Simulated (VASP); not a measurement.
# SrCl2 in VASP: further runs, part 2 of 2

VASP 6.6.1. The steps go on from the part before.

### 5 Relaxation of cell and atoms, PBEsol

This run uses another cell than the first one, of 175.20 Å³/atom, 1.902 times its volume.

File INCAR:

```
  ALGO = Normal
  DIPOL = 0.5 0.5 0.294
  EDIFF = 1E-7
  EDIFFG = -0.005
  ENCUT = 600
  GGA = PS
  IBRION = 2
  IDIPOL = 3
  ISIF = 3
  ISMEAR = -1
  LASPH = T
  LCHARG = F
  LDIPOL = T
  LREAL = F
  LWAVE = F
  NELM = 60
  NSW = 80
  PREC = Accurate
  SIGMA = 0.02
```

File KPOINTS:

```
k-points
0
Gamma
  6 6 1
```

File POSCAR:

```
SrCl2
1.0
    4.4503496037      0.0000000000      0.0000000000
   -2.2251748019      3.8541158126      0.0000000000
    0.0000000000      0.0000000000     30.6433977160
Sr Cl
1 2
Direct
    0.0000000000      0.0000000000      0.2937011125
    0.3333333333      0.6666666667      0.3393436114
    0.6666666667      0.3333333333      0.2480586136
```

Potentials or basis: VASP PAW PBE potentials, release 64 (Sr_sv, Cl).

Command:

```console
cat potpaw_PBE.64/Sr_sv/POTCAR potpaw_PBE.64/Cl/POTCAR > POTCAR
mpirun -np 1 vasp_std > vasp.out
```

OUTCAR:

```text
EDIFF = 1E-7
   EDIFFG = -0.005
   ENCUT = 600
   GGA = PS
   IBRION = 2
   ISIF = 3
   ISMEAR = -1
   LASPH = T
   LREAL = F
   NELM = 60
   NSW = 80
   PREC = Accurate

 ion  position               nearest neighbor table
   1  0.000  0.000  0.294-   2 2.93   3 2.93   2 2.93   3 2.93   2 2.93   3 2.93
   2  0.333  0.667  0.339-   1 2.93   1 2.93   1 2.93
   3  0.667  0.333  0.248-   1 2.93   1 2.93   1 2.93

  LATTYP: Found a hexagonal cell.
 ALAT       =     4.4503496037
 C/A-ratio  =     6.8856158380

  Lattice vectors:

 A1 = (   4.4503496037,   0.0000000000,   0.0000000000)
 A2 = (  -2.2251748019,   3.8541158126,   0.0000000000)
 A3 = (   0.0000000000,   0.0000000000,  30.6433977160)

Analysis of symmetry for initial positions (statically):
[... 326 lines left out ...]
 E-fermi :  -6.2021     XC(G=0):  -1.7291

 val. band max:       -6.7084549050   @ k =   0.1667   0.1667   0.0000
 cond. band min:      -0.8711521674   @ k =   0.0000   0.0000   0.0000
 fundamental gap:      5.8373027376
 Fermi energy:        -6.2020578368

 k-point     1 :       0.0000    0.0000    0.0000
  band No.  band energies     occupation
      1     -38.8465      2.00000
      2     -21.1833      2.00000
      3     -20.8526      2.00000
      4     -20.8526      2.00000
      5     -19.1625      2.00000
      6     -18.5598      2.00000
[... 112 lines left out ...]
      5     -18.6786      2.00000
      6     -18.6786      2.00000
[... 8 lines left out ...]
     15       0.5398      0.00000
     16       2.2901      0.00000

------------------------ aborting loop because EDIFF is reached ----------------------------------------

 vacuum level on the upper side and lower side of the slab       (xc-potential included)        -0.007        -0.007

  FORCE on cell =-STRESS in cart. coord.  units (eV):
  Direction    XX          YY          ZZ          XY          YZ          ZX
  --------------------------------------------------------------------------------------
  -------------------------------------------------------------------------------------
  Total       -0.0028939     -0.0028939      0.0029294      0.0000000     -0.0000000      0.0000000
  in kB       -0.0091394     -0.0091394      0.0092514      0.0000000     -0.0000000      0.0000000
  external PRESSURE =      -0.0030092 kB  Pullay stress =       0.0000000 kB
[... 18 lines left out ...]
  FREE ENERGIE OF THE ION-ELECTRON SYSTEM (eV)
  ---------------------------------------------------
  free  energy   TOTEN  =       -13.0909818139 eV

  energy  without entropy=      -13.0909818139  energy(sigma->0) =      -13.09098181

 reached required accuracy - stopping structural energy minimisation

 vacuum level on the upper side and lower side of the slab         1.250         1.250
```

OSZICAR:

```text
N       E                     dE             d eps       ncg     rms          rms(c)
DAV:   1     0.187113775438E+03    0.18711E+03   -0.94037E+03   288   0.114E+03
DAV:   2     0.222916930536E+02   -0.16482E+03   -0.16135E+03   320   0.198E+02
DAV:   3    -0.116982358487E+02   -0.33990E+02   -0.33952E+02   288   0.913E+01
[... 66 lines left out ...]
DAV:  11    -0.130909812647E+02   -0.54426E-06   -0.83051E-09   256   0.375E-04    0.108E-04
DAV:  12    -0.130909815500E+02   -0.28524E-06    0.61412E-09   264   0.190E-04    0.378E-05
DAV:  13    -0.130909816502E+02   -0.10025E-06    0.80100E-09   264   0.106E-04    0.249E-05
DAV:  14    -0.130909817931E+02   -0.14284E-06    0.71899E-09   240   0.130E-04    0.128E-05
DAV:  15    -0.130909818139E+02   -0.20873E-07    0.89416E-09   264   0.509E-05
   5 F= -.13090982E+02 E0= -.13090982E+02  d E =-.235168E-04
```

Wall time 5.3 min (1 thread of Intel Xeon 6975P-C (Granite Rapids), shared host); peak memory 0.74 GiB.

What came out:

| Quantity | Value |
| --- | --- |
| Free energy | -13.0910 eV |
| Relaxed cell | a = 4.388 Å, b = 4.388 Å, c = 30.426 Å, α = 90.00°, β = 90.00°, γ = 120.00° |
| Space group after relaxing (to 0.05 Å) | P-3m1 (No. 164) |
| Energy gained by relaxing | 5.0 meV/atom |
| Ionic steps | 5 |
| Band gap on the k mesh | 5.84 eV, indirect (least direct gap 5.94 eV) |

Forces on the atoms (eV/Å):
```
Sr   0.000  0.000  0.000
Cl   0.000  0.000  0.003
Cl   0.000  0.000 -0.003
```

The path:
```tsv
step	energy change (eV)	largest force (eV/Å)	pressure (GPa)	volume (Å³)
1	0.0000	0.1729	-0.22	525.60
2	-0.0151	0.0058	0.00	507.50
3	-0.0151	0.0065	0.00	507.43
4	-0.0151	0.0055	0.00	507.40
5	-0.0151	0.0030	0.00	507.32
```

Final structure:
```
Sr Cl
1.0
     4.38787    0.00000    0.00000
    -2.19394    3.80001    0.00000
     0.00000    0.00000   30.42572
Sr Cl
1 2
Direct
  0.00000 0.00000 0.29370
  0.33333 0.66667 0.33911
  0.66667 0.33333 0.24829
```

Caveat: the PAW data sets were made with another functional, which shifts forces and pressure a little.

### 6 Relaxation of cell and atoms, LDA

This run uses another cell than the first one, of 175.20 Å³/atom, 1.902 times its volume.

File INCAR:

```
  PREC = Accurate
  ENCUT = 600
  EDIFF = 1E-6
  ISMEAR = -1
  SIGMA = 0.02
  LREAL = False
  LASPH = True
  NELM = 80
  ALGO = Normal
  ISIF = 3
  LWAVE = False
  LCHARG = False
  LDIPOL = True
  IDIPOL = 3
  DIPOL = 0.5 0.5 0.294
  IBRION = 2
  NSW = 80
  EDIFFG = -0.005
```

File KPOINTS:

```
regular mesh
0
Gamma
  6 6 1
```

POSCAR is that of step 5.

Potentials or basis: VASP PAW LDA potentials, release 64 (Sr_sv, Cl).

Command:

```console
cat potpaw_LDA.64/Sr_sv/POTCAR potpaw_LDA.64/Cl/POTCAR > POTCAR
mpirun -np 1 vasp_std > vasp.out
```

It took 7 min on 1 thread of Intel Xeon 6975P-C (Granite Rapids), shared host; peak memory 0.56 GiB.

Results (log left out):

```yaml
Free_energy: -13.6404 eV
Relaxed_cell: a = 4.317 Å, b = 4.317 Å, c = 30.331 Å, α = 90.00°, β = 90.00°, γ = 120.00°
Space_group_after_relaxing_to_0.05_Å: P-3m1 (No. 164)
Energy_gained_by_relaxing: 21.2 meV/atom
Ionic_steps: 10
Band_gap_on_the_k_mesh: 5.75 eV, indirect (least direct gap 5.88 eV)
```

Step by step:
```
step  energy change (eV)  largest force (eV/Å)  pressure (GPa)  volume (Å³)
   1              0.0000                0.3492           -0.45       525.60
   2             -0.0632                0.0317            0.02       488.81
   3             -0.0633                0.0195            0.00       489.81
   4             -0.0633                0.0110           -0.01       490.51
   5             -0.0633                0.0079           -0.01       490.47
   6             -0.0635                0.0001           -0.01       490.35
   7             -0.0635                0.0166           -0.01       490.10
   8             -0.0636                0.0070           -0.01       490.24
   9             -0.0635                0.0114            0.01       488.73
  10             -0.0636                0.0006            0.00       489.60
```

Final structure:
```
Sr Cl
1.0
     4.31727    0.00000    0.00000
    -2.15864    3.73887    0.00000
     0.00000    0.00000   30.33137
Sr Cl
1 2
Direct
  0.00000 0.00000 0.29370
  0.33333 0.66667 0.33900
  0.66667 0.33333 0.24841
```

Levels at points of the mesh, in eV from the valence-band top:
```tsv
k point	band 9	band 10	band 11	band 12	band 13	band 14	band 15	band 16
(0.00, 0.00, 0.00)	-1.10	-0.13	-0.13	-0.13	5.75	6.79	6.79	7.18
(0.50, 0.00, 0.00)	-0.78	-0.51	-0.41	-0.25	5.96	7.54	8.30	8.51
```

### 7 Summary

```tsv
task	level	potentials or basis	cell	cutoff (eV)	smearing	gap on the mesh (eV)	relaxed volume (Å³/atom)	largest force (eV/Å)
relaxation of cell and atoms	PBE	VASP PAW PBE potentials, release 64 (Sr_sv, Cl)	relaxed from a = 4.210, b = 4.210, c = 18.000 Å, angles 90.0, 90.0, 120.0°, 3 atoms	600	fermi-dirac 0.02 eV	5.76	90.66	-
single point	r2SCAN	VASP PAW PBE potentials, release 64 (Sr_sv, Cl)	a = 4.432, b = 4.432, c = 30.643 Å, angles 90.0, 90.0, 120.0°, 3 atoms	520	fermi-dirac 0.02 eV	6.62	-	0.02
single point	r2SCAN	VASP PAW PBE potentials, release 64 (Sr_sv, Cl)	a = 4.432, b = 4.432, c = 30.643 Å, angles 90.0, 90.0, 120.0°, 3 atoms	520	gaussian 0.01 eV	6.62	-	0.02
relaxation of cell and atoms	PBEsol	VASP PAW PBE potentials, release 64 (Sr_sv, Cl)	relaxed from a = 4.450, b = 4.450, c = 30.643 Å, angles 90.0, 90.0, 120.0°, 3 atoms	600	fermi-dirac 0.02 eV	5.84	169.11	-
relaxation of cell and atoms	LDA	VASP PAW LDA potentials, release 64 (Sr_sv, Cl)	relaxed from a = 4.450, b = 4.450, c = 30.643 Å, angles 90.0, 90.0, 120.0°, 3 atoms	600	fermi-dirac 0.02 eV	5.75	163.20	-
```

Alike in all rows: no spin polarisation; k mesh 6 × 6 × 1.

Caveats: the PAW data sets were made with another functional, which shifts forces and pressure a little (some runs).

Total energies depend on the potentials used, so only differences within one code and one set of settings carry meaning.

Checking the settings:

A setting needs another look in some of the VASP runs behind these results. ISIF = 3 relaxes the whole cell, including the vector across the vacuum. That length has no physical value to relax to, so the relaxed volume means nothing, and if the vacuum shrinks the periodic images begin to interact. Only the in-plane vectors should relax.

The runs in the next table were repeated with the change shown and all else as before. No other runs are compared here.

| run | change | quantity | first run | second run |
| --- | --- | --- | --- | --- |
| step 6: SrCl2, LDA, 6×6×1 mesh | third vector fixed | length of the vector across the vacuum (Å) | 30.331 | 30.643 |
| SrCl2, PBE, 6×6×1 mesh; its input isn't in this part, but step 7 uses its results | third vector fixed | length of the vector across the vacuum (Å) | 15.813 | 18.000 |

The first runs' lengths across the vacuum, and their volumes, are artefacts of the relaxation.

All runs used VASP 6.6.1, the later ones in a build with local bug fixes that don't change this comparison. The second runs took 6.3 min to 8.2 min each on one core of an Intel Xeon, on a shared host.
